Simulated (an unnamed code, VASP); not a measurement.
# Zr2CO2: VASP beside the unnamed code

One calculation is typed for both programs; each brings its own data sets and cutoff. How far apart do they land? The cell is taken from a series of runs on this material, whose earlier steps may have relaxed or scaled it; both programs get it as it stands.

Calculated with the unnamed code; plane waves, with VASP 6.6.1 beside it; G0W0 gap at PBE.

**1. The structure**

The cell holds 5 atoms: 1 C, 2 Zr and 2 O. Cell: a = 3.292 Å, b = 3.292 Å, c = 32.500 Å, α = 90.0°, β = 90.0°, γ = 120.0°. Vacuum lies along c.

**2. VASP: G0W0 gap, PBE**

Quasiparticle shifts depend on high empty states and on the cores, so they are the hardest test of two PAW sets.

Lines of VASP's logs that name or quote its potential files are left out.

The input, INCAR:

```
SYSTEM = Zr2CO2
PREC = Accurate
ENCUT = 440
ISMEAR = 0
SIGMA = 0.01
LREAL = .FALSE.
GGA = PE
NBANDS = 133
LASPH = .TRUE.
ALGO = EVGW0
NELMGW = 1
ENCUTGW = 30
NOMEGA = 64
PRECFOCK = Fast
NBANDSGW = 28
LWAVE = .FALSE.
LCHARG = .FALSE.
```

The input, POSCAR:

```
Zr2CO2
1.0
    3.2917519878      0.0000000000      0.0000000000
   -1.6458759939      2.8507408444      0.0000000000
    0.0000000000      0.0000000000     32.5000000000
C Zr O
1 2 2
Direct
    0.0000000000      0.0000000000      0.5000000000
    0.3333333333      0.6666666667      0.5429105821
    0.6666666667      0.3333333333      0.4570894179
    0.6666666667      0.3333333333      0.5713393751
    0.3333333333      0.6666666667      0.4286606249
```

The input, KPOINTS:

```
Automatic mesh
0
Gamma
6 6 1
0 0 0
```

Potentials, in the order of the species: C_GW, Zr_sv_GW and O_GW (PBE family, release 64).

Command:

```console
$ export OMP_NUM_THREADS=3
$ mpirun -np 1 vasp_std
```

Numbers of over 12 decimals in the logs are rounded to 6 here.

Log:

```text
[banner, memory and clock lines left out]
running    1 mpi-ranks, on    1 nodes
 distrk:  each k-point on    1 cores,    1 groups
 distr:  one band on    1 cores,    1 groups
 Offloading initialized ...    1 GPUs detected
 POSCAR found type information on POSCAR C ZrO
 POSCAR found :  3 types and       5 ions
|                                                                             |
|           W    W    AA    RRRRR   N    N  II  N    N   GGGG   !!!           |
|           W    W   A  A   R    R  NN   N  II  NN   N  G    G  !!!           |
|           W    W  A    A  R    R  N N  N  II  N N  N  G       !!!           |
|           W WW W  AAAAAA  RRRRR   N  N N  II  N  N N  G  GGG   !            |
|           WW  WW  A    A  R   R   N   NN  II  N   NN  G    G                |
|           W    W  A    A  R    R  N    N  II  N    N   GGGG   !!!           |
|                                                                             |
|     The default for ENCUTGWSOFT is different in this version of VASP.       |
|     please manually set ENCUTGWSOFT =30 in the INCAR file.                  |
|                                                                             |

 LDA part: xc-table for (Slater+PW92), standard interpolation
 found WAVECAR, reading the header
 POSCAR, INCAR and KPOINTS ok, starting setup
 FFT: planning ... GRIDC
 FFT: planning ... GRID_SOFT
 FFT: planning ... GRID
 reading WAVECAR
 the WAVECAR file was read successfully
 initial charge from wavefunction

 The Fermi energy was updated, please check that it is located mid-gap
 values below the HOMO (VB) or above the LUMO (CB) will cause erroneous energies
 E-fermi :  -2.1367

 calculate exact exchange contribution
 the WAVEDER file was read successfully
|                                                                             |
|           W    W    AA    RRRRR   N    N  II  N    N   GGGG   !!!           |
|           W    W   A  A   R    R  NN   N  II  NN   N  G    G  !!!           |
|           W    W  A    A  R    R  N N  N  II  N N  N  G       !!!           |
|           W WW W  AAAAAA  RRRRR   N  N N  II  N  N N  G  GGG   !            |
|           WW  WW  A    A  R   R   N   NN  II  N   NN  G    G                |
|           W    W  A    A  R    R  N    N  II  N    N   GGGG   !!!           |
|                                                                             |
|     Automatic setting of frequency mesh for GW failed. Frequency mesh       |
|     properly not suitable for determining QP energies. Consider             |
|     increasing number of kpoints.                                           |
|                                                                             |

energies w=
    0.000    0.000    0.515    0.000    1.030    0.000    1.542    0.000
    2.051    0.000    2.556    0.000    3.056    0.000    3.552    0.000
    4.041    0.000    4.524    0.000    5.001    0.000    5.472    0.000
    5.936    0.000    6.394    0.000    6.847    0.000    7.294    0.000
    7.737    0.000    8.175    0.000    8.609    0.000    9.041    0.000
    9.470    0.000    9.898    0.000   10.325    0.000   10.753    0.000
   11.181    0.000   11.612    0.000   12.045    0.000   12.483    0.000
   12.926    0.000   13.375    0.000   13.832    0.000   14.298    0.000
   14.775    0.000   15.265    0.000   15.768    0.000   16.287    0.000
   16.825    0.000   17.384    0.000   17.966    0.000   18.576    0.000
   19.215    0.000   19.889    0.000   20.602    0.000   21.360    0.000
   22.168    0.000   23.035    0.000   23.968    0.000   24.979    0.000
   26.079    0.000   27.284    0.000   28.611    0.000   30.084    0.000
   31.729    0.000   33.582    0.000   35.688    0.000   38.105    0.000
   40.910    0.000   44.205    0.000   48.133    0.000   52.898    0.000
   58.796    0.000   66.282    0.000   76.089    0.000   89.478    0.000
 responsefunction array rank=     131
 LDA part: xc-table for (Slater+PW92), standard interpolation

 allocating  64 responsefunctions rank=   131
 shmem allocating  64 responsefunctions rank=   131
 response function shared by NCSHMEM nodes    1
 Doing            64  frequencies on each core in blocks of            64
NQ=   1    0.0000    0.0000    0.0000,
|.........|.........|.........|.........|.........|.........|.........|.........
 performed        214000 updates of chi_q(r,r)
 total number of BLAS operations         29.50 Gflops
NQ=   2    0.1667    0.0000    0.0000,
|.........|.........|.........|.........|.........|.........|.........|.........
 performed        600000 updates of chi_q(r,r)
 total number of BLAS operations         80.91 Gflops
NQ=   3    0.3333    0.0000    0.0000,
|.........|.........|.........|.........|.........|.........|.........|.........
 performed        986000 updates of chi_q(r,r)
 total number of BLAS operations        121.05 Gflops
NQ=   4    0.5000    0.0000    0.0000,
|.........|.........|.........|.........|.........|.........|.........|.........
 performed       1275000 updates of chi_q(r,r)
 total number of BLAS operations        142.39 Gflops
NQ=   5    0.1667    0.1667    0.0000,
|.........|.........|.........|.........|.........|.........|.........|.........
 performed       1661000 updates of chi_q(r,r)
 total number of BLAS operations        186.13 Gflops
NQ=   6    0.3333    0.1667    0.0000,
|.........|.........|.........|.........|.........|.........|.........|.........
 performed       2091000 updates of chi_q(r,r)
 total number of BLAS operations        222.70 Gflops
NQ=   7    0.3333    0.3333    0.0000,
|.........|.........|.........|.........|.........|.........|.........|.........
 performed       2343000 updates of chi_q(r,r)
 total number of BLAS operations        248.91 Gflops
 resolving degeneracies of screened two electron integrals

 calculate QP shifts <psi_nk| G(iteration)W_0 |psi_nk>: iteration 1
 entering main loop
```

OUTCAR, selected parts (step 2):

```text
ion  position               nearest neighbor table
   1  0.000  0.000  0.500-   2 2.36   3 2.36   3 2.36   2 2.36   3 2.36   2 2.36
   2  0.333  0.667  0.543-   4 2.11   4 2.11   4 2.11   1 2.36   1 2.36   1 2.36
   3  0.667  0.333  0.457-   5 2.11   5 2.11   5 2.11   1 2.36   1 2.36   1 2.36
   4  0.667  0.333  0.571-   2 2.11   2 2.11   2 2.11
   5  0.333  0.667  0.429-   3 2.11   3 2.11   3 2.11

  LATTYP: Found a hexagonal cell.
 ALAT       =     3.2917519878
 C/A-ratio  =     9.8731618058

 Subroutine GETGRP returns: Found 12 space group operations
 (whereof 12 operations were pure point group operations)

The static configuration has the point symmetry D_3d.

 Found      7 irreducible k-points:

   k-points           NKPTS =      7   k-points in BZ     NKDIM =     36   number of bands    NBANDS=    133

   dimension x,y,z NGX =    24 NGY =   24 NGZ =  224
   dimension x,y,z NGXF=    48 NGYF=   48 NGZF=  448

   ENCUT  =  440.0 eV  32.34 Ry    5.69 a.u.   5.63  5.63 55.59*2*pi/ulx,y,z

   NELECT =      40.0000    total number of electrons

  energy-cutoff  :      440.00
  volume of cell :      304.98
      direct lattice vectors                 reciprocal lattice vectors
     3.291751988  0.000000000  0.000000000     0.303789594  0.175393004 -0.000000000
    -1.645875994  2.850740844  0.000000000     0.000000000  0.350786008  0.000000000
     0.000000000  0.000000000 32.500000000     0.000000000 -0.000000000  0.030769231

 k-points in reciprocal lattice and weights: Automatic mesh
   0.00000000  0.00000000  0.00000000       0.028
   0.16666667  0.00000000  0.00000000       0.167
   0.33333333  0.00000000  0.00000000       0.167
   0.50000000  0.00000000  0.00000000       0.083
   0.16666667  0.16666667  0.00000000       0.167
   0.33333333  0.16666667  0.00000000       0.333
   0.33333333  0.33333333  0.00000000       0.056

 E-fermi :  -2.1367

 QP shifts <psi_nk| G(iteration)W_0 |psi_nk>: iteration 1
 for sc-GW calculations column KS-energies equals QP-energies in previous step
 and V_xc(KS)=  KS-energies - (<T + V_ion + V_H > + <T+V_H+V_ion>^1  + <V_x>^1)
 k-point   1 :       0.0000    0.0000    0.0000
  band No.  KS-energies  QP-energies   sigma(KS)   V_xc(KS)     V^pw_x(r,r')   Z            occupation Imag(sigma)
    ...
     17      -6.7742      -7.4496     -17.5981     -16.6750     -21.9350       0.7318       2.0000       0.3482
     18      -3.8037      -4.0134     -15.2104     -14.9403     -17.8589       0.7761       2.0000       0.1610
     19      -2.6076      -2.4322     -15.6070     -15.8297     -17.6967       0.7872       2.0000       0.1108
     20      -2.6076      -2.4322     -15.6070     -15.8297     -17.6967       0.7872       2.0000       0.1108
     21      -0.7527       1.0066     -12.2846     -14.5049      -8.8356       0.7924       0.0000      -0.1633
     22      -0.7527       1.0066     -12.2846     -14.5049      -8.8356       0.7924       0.0000      -0.1633
     23      -0.3299       1.2395     -12.5223     -14.5045      -9.3120       0.7918       0.0000      -0.1675
     24       0.6686       2.6346     -12.6917     -15.2297      -8.5000       0.7746       0.0000      -0.2406
    ...

 k-point   2 :       0.1667    0.0000    0.0000
  band No.  KS-energies  QP-energies   sigma(KS)   V_xc(KS)     V^pw_x(r,r')   Z            occupation Imag(sigma)
    ...
     17      -6.4260      -7.0523     -18.3733     -17.5218     -22.7049       0.7356       2.0000       0.3166
     18      -4.1441      -4.1195     -14.3152     -14.3468     -16.4599       0.7775       2.0000       0.1531
     19      -3.5176      -3.6475     -16.2797     -16.1124     -19.0676       0.7764       2.0000       0.1543
     20      -3.2972      -3.1299     -14.8034     -15.0170     -16.7128       0.7832       2.0000       0.1177
     21      -1.0823       0.5025     -12.4753     -14.4664      -9.3565       0.7960       0.0000      -0.1491
     22       0.0983       1.9173     -12.8323     -15.1502      -9.2626       0.7847       0.0000      -0.1947
     23       0.2168       1.9634     -12.3843     -14.5995      -8.9490       0.7884       0.0000      -0.1851
     24       0.9608       2.9563     -12.7996     -15.3732      -8.7912       0.7754       0.0000      -0.2339
    ...

 k-point   3 :       0.3333    0.0000    0.0000
  band No.  KS-energies  QP-energies   sigma(KS)   V_xc(KS)     V^pw_x(r,r')   Z            occupation Imag(sigma)
    ...
     17      -6.3624      -7.0156     -18.4950     -17.6065     -22.8508       0.7352       2.0000       0.3035
     18      -5.0955      -5.2837     -15.3247     -15.0776     -18.3439       0.7618       2.0000       0.2156
     19      -3.9479      -4.0132     -15.6341     -15.5496     -18.3637       0.7733       2.0000       0.1636
     20      -3.6923      -3.5797     -14.7524     -14.8970     -16.9847       0.7787       2.0000       0.1375
     21      -1.4869      -0.0533     -13.1276     -14.9282     -10.4980       0.7961       0.0000      -0.1272
     22       0.6878       2.4789     -12.5270     -14.8314      -8.6002       0.7773       0.0000      -0.2270
     23       0.9429       2.9321     -12.6659     -15.2212      -8.5983       0.7785       0.0000      -0.2352
     24       1.4376       3.3046     -13.0694     -15.4889      -9.2030       0.7717       0.0000      -0.2537
    ...

 k-point   4 :       0.5000    0.0000    0.0000
  band No.  KS-energies  QP-energies   sigma(KS)   V_xc(KS)     V^pw_x(r,r')   Z            occupation Imag(sigma)
    ...
     17      -6.0550      -6.7171     -18.9482     -18.0509     -23.3326       0.7379       2.0000       0.2792
     18      -5.4334      -5.5578     -14.5399     -14.3761     -17.7144       0.7593       2.0000       0.2414
     19      -3.9469      -4.0382     -15.8411     -15.7229     -18.7161       0.7723       2.0000       0.1666
     20      -3.6172      -3.5434     -15.1504     -15.2451     -17.5733       0.7787       2.0000       0.1402
     21      -1.6657      -0.2940     -13.3215     -15.0450     -10.8476       0.7959       0.0000      -0.1192
     22       0.5696       2.3414     -12.5581     -14.8396      -8.6129       0.7766       0.0000      -0.2277
     23       1.3935       3.2929     -12.7990     -15.2669      -8.6574       0.7696       0.0000      -0.2520
     24       1.7384       3.6512     -12.5925     -15.0767      -8.4725       0.7700       0.0000      -0.2679
    ...

[... 3 further parts left out ...]
```

**Going back to the frequency grid**

The log of VASP's run of step 2 holds a warning that should have been acted on:

```text
 -----------------------------------------------------------------------------
|                                                                             |
|           W    W    AA    RRRRR   N    N  II  N    N   GGGG   !!!           |
|           W    W   A  A   R    R  NN   N  II  NN   N  G    G  !!!           |
|           W    W  A    A  R    R  N N  N  II  N N  N  G       !!!           |
|           W WW W  AAAAAA  RRRRR   N  N N  II  N  N N  G  GGG   !            |
|           WW  WW  A    A  R   R   N   NN  II  N   NN  G    G                |
|           W    W  A    A  R    R  N    N  II  N    N   GGGG   !!!           |
|                                                                             |
|     Automatic setting of frequency mesh for GW failed. Frequency mesh       |
|     properly not suitable for determining QP energies. Consider             |
|     increasing number of kpoints.                                           |
|                                                                             |
 -----------------------------------------------------------------------------
```

The input set NOMEGA = 64 and nothing else about the grid, which reaches 89 eV with a spacing of 0.43 eV near 10 eV. Its first step, 0.52 eV, is too large beside a starting gap of 0.94 eV. The warning suggests more k points, but the grid itself can be refined on the same mesh. Unless CSHIFT is set, fewer frequencies also mean a wider broadening of the response, and a wide broadening shifts the quasiparticle levels.

The rerun takes more frequencies, sets the end of the grid's dense part (OMEGAMAX), and fixes CSHIFT so that grid and broadening can be tested one at a time. After a fresh ground state and empty bands, the GW step runs with these changes:

```diff
-NOMEGA = 64
+NOMEGA = 384
+KPAR = 2
+MAXMEM = 1400
+OMEGAMAX = 30
+CSHIFT = 0.2
```

MAXMEM only caps each rank's memory and KPAR shares the k points among the ranks. Started by `mpirun -np 14 vasp_std`, it gives these band edges in OUTCAR:

```text
 k-point   1 :       0.0000    0.0000    0.0000
  band No.  KS-energies  QP-energies   sigma(KS)   V_xc(KS)     V^pw_x(r,r')   Z            occupation Imag(sigma)
    ...
     20      -2.6076      -2.3662     -15.5215     -15.8297     -17.6967       0.7833       2.0000       0.0257
    ...
 k-point   4 :       0.5000    0.0000    0.0000
  band No.  KS-energies  QP-energies   sigma(KS)   V_xc(KS)     V^pw_x(r,r')   Z            occupation Imag(sigma)
    ...
     21      -1.6657      -0.3869     -13.4143     -15.0450     -10.8476       0.7842       0.0000      -0.0349
```

The series that tests it:

| run | NOMEGA | OMEGAMAX (eV) | CSHIFT (eV) | spacing near 10 eV (eV) | grid warning | gap (eV) |
| --- | --- | --- | --- | --- | --- | --- |
| first run | 64 | default | default | 0.43 | yes | 2.138 |
| the same again | 64 | default | default | 0.43 | yes | 2.138 |
| test | 192 | 30 | 0.4 | 0.27 | no | 2.019 |
| test | 192 | 30 | 0.2 | 0.27 | no | 1.971 |
| rerun | 384 | 30 | 0.2 | 0.13 | no | 1.979 |
| test | 384 | 30 | 0.1 | 0.13 | no | 1.962 |

Doubling the grid from 192 to 384 points moves the gap by 9 meV, and the warning is gone. Halving the broadening from 0.4 to 0.2 eV moves it by 48 meV, and halving it again by 18 meV. So the frequency integration is now good to about 0.05 eV. Differences are taken before rounding. The first run was on 1 × NVIDIA H100 80GB HBM3 (shared with other runs) with 1 MPI rank × 3 threads of AMD EPYC 7R13 (Zen 3), shared host. The new runs used another build of VASP 6.6.1, on 14 MPI ranks of AMD EPYC (Zen 4) in a virtual machine, shared host.

The quasiparticle gap on this mesh is 1.98 eV, not 2.14 eV: the first grid put it 0.16 eV (8 %) too high. The smallest direct gap goes from 3.25 to 3.09 eV. Anything else that rests on VASP's first quasiparticle levels still carries the first grid's error. Convergence in the bands, the response cutoff and the k mesh is a separate matter, which this test doesn't settle.

[end of part 1 of 2]

[Lines on the potential files, build, host, timing and source positions are cut from VASP's logs without a mark.]

[Logs are printed without paths, hosts, clocks, repeated set-up lines and the standing remarks that a program may print on its own settings, such as how far it seeks lower states.]

[Hosts, paths, dates, database ids (printed as entryN), source tags and the programs' standing remarks are cut or masked in the printed files.]
